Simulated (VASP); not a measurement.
The system is Si5Ge.

```
Si Ge
1.0
     2.69947    0.00000    0.00000
    -1.34973    2.33781    0.00000
     0.00000    0.00000   15.09540
Si Ge
5 1
Cartesian
  0.0000 1.5585 12.5795
  0.0000 1.5585 2.5159
  1.3497 0.7793 0.0000
  1.3497 0.7793 5.0318
  1.3497 0.7793 10.0636
  0.0000 1.5585 7.5477
```

```yaml
Program: VASP 6.6.1
Task: relaxation of cell and atoms
Functional: PBE
Potentials_or_basis: VASP PAW PBE potentials, release 64 (Si, Ge_d)
Cutoff: 600 eV
k_mesh: 6 × 6 × 1
Occupations: gaussian, width 0.1 eV
Spin: no spin polarisation
```

At the start: pressure -1.4 GPa; volume 15.88 Å³/atom.

**Question.** How do energy, volume and symmetry change on relaxing?

**Answer.** Over 19 steps the energy falls by 31.2 meV/atom and the volume is 15.72 Å³/atom (-1.0 %); space group P-6m2 (No. 187, to 0.1 Å) before and after.

Step by step:
| step | energy change (eV) | largest force (eV/Å) | pressure (GPa) | volume (Å³) |
| --- | --- | --- | --- | --- |
| 1 | 0.0000 | 0.5216 | -1.37 | 95.26 |
| 2 | -0.0373 | 0.4712 | 0.89 | 93.38 |
| 3 | -0.0434 | 0.4840 | 0.27 | 93.88 |
| 4 | -0.0699 | 0.4229 | 0.34 | 93.75 |
| 5 | -0.1122 | 0.2624 | 0.73 | 93.37 |
| 6 | -0.1125 | 0.2897 | 0.74 | 93.33 |
| 7 | -0.1255 | 0.2734 | -0.57 | 94.79 |
| 8 | -0.1270 | 0.2625 | -1.40 | 95.76 |
| 9 | -0.1344 | 0.2483 | -1.41 | 95.74 |
| 10 | -0.1529 | 0.2048 | -1.26 | 95.68 |
| 11 | -0.1717 | 0.1074 | -0.88 | 95.56 |
| 12 | -0.1857 | 0.0629 | -0.24 | 94.67 |
| 13 | -0.1858 | 0.0677 | -0.11 | 94.59 |
| 14 | -0.1858 | 0.0665 | -0.21 | 94.61 |
| 15 | -0.1862 | 0.0579 | 0.09 | 94.42 |
| 16 | -0.1863 | 0.0555 | 0.12 | 94.37 |
| 17 | -0.1864 | 0.0507 | 0.19 | 94.26 |
| 18 | -0.1867 | 0.0424 | 0.12 | 94.27 |
| 19 | -0.1873 | 0.0187 | 0.05 | 94.30 |

Final structure:
```
Si Ge
1.0
     2.67027    0.00000    0.00000
    -1.33513    2.31252    0.00000
     0.00000    0.00000   15.27069
Si Ge
5 1
Direct
  0.33333 0.66667 0.84745
  0.33333 0.66667 0.15255
  0.66667 0.33333 0.00000
  0.66667 0.33333 0.31643
  0.66667 0.33333 0.68357
  0.33333 0.66667 0.50000
```

Caveat: the k points lie up to 0.45 Å⁻¹ apart in the final cell; the highest band isn't always empty, so the run may have too few bands.

The PBE cell relaxation behind this (6 atoms in its input) needed 8.2 min (wall time) on one MPI rank of Intel Xeon 8259CL. The command was `mpirun -np 1 vasp_std > vasp.out`. The host was shared with other jobs, which can slow a run.

Refining the calculation:

The output of the VASP run above holds a warning:

```
Your highest band is occupied at some k-points! Unless you are
performing a calculation for an insulator or semiconductor, without
unoccupied bands, you have included TOO FEW BANDS!! Please increase
the parameter NBANDS in file INCAR to ensure that the highest band
is unoccupied at all k-points. It is always recommended to include
a few unoccupied bands to accelerate the convergence of
molecular-dynamics runs (even for insulators or semiconductors),
since the presence of unoccupied bands improves wavefunction
prediction and helps to suppress 'band-crossings'.
```

With 21 bands the highest one wasn't always empty. A run without an empty band can't tell whether further states should be occupied, and if they should, its results are off.

So the calculation was run again with this line in the INCAR, all else as before:

```
NBANDS = 30
```

The warning no longer appears.

|  | first run | second run |
| --- | --- | --- |
| energy per atom, σ → 0 (eV) | -4.7268 | -4.7547 |
| relaxed volume per atom (Å³) | 15.72 | 15.83 |
| relaxed length of the first cell vector (Å) | 2.670 | 2.668 |
| relaxed length of the third cell vector (Å) | 15.271 | 15.408 |

With the change the energy per atom falls by 0.0279 eV. As far as this setting goes, the second run's values are the better ones. The other settings and the input cell are as before, and weren't tested.

Both runs used VASP 6.6.1, the later one in a build with local bug fixes that don't change this comparison. The second took 7.1 min on one core of an Intel Xeon Platinum 8375C, on a shared host.
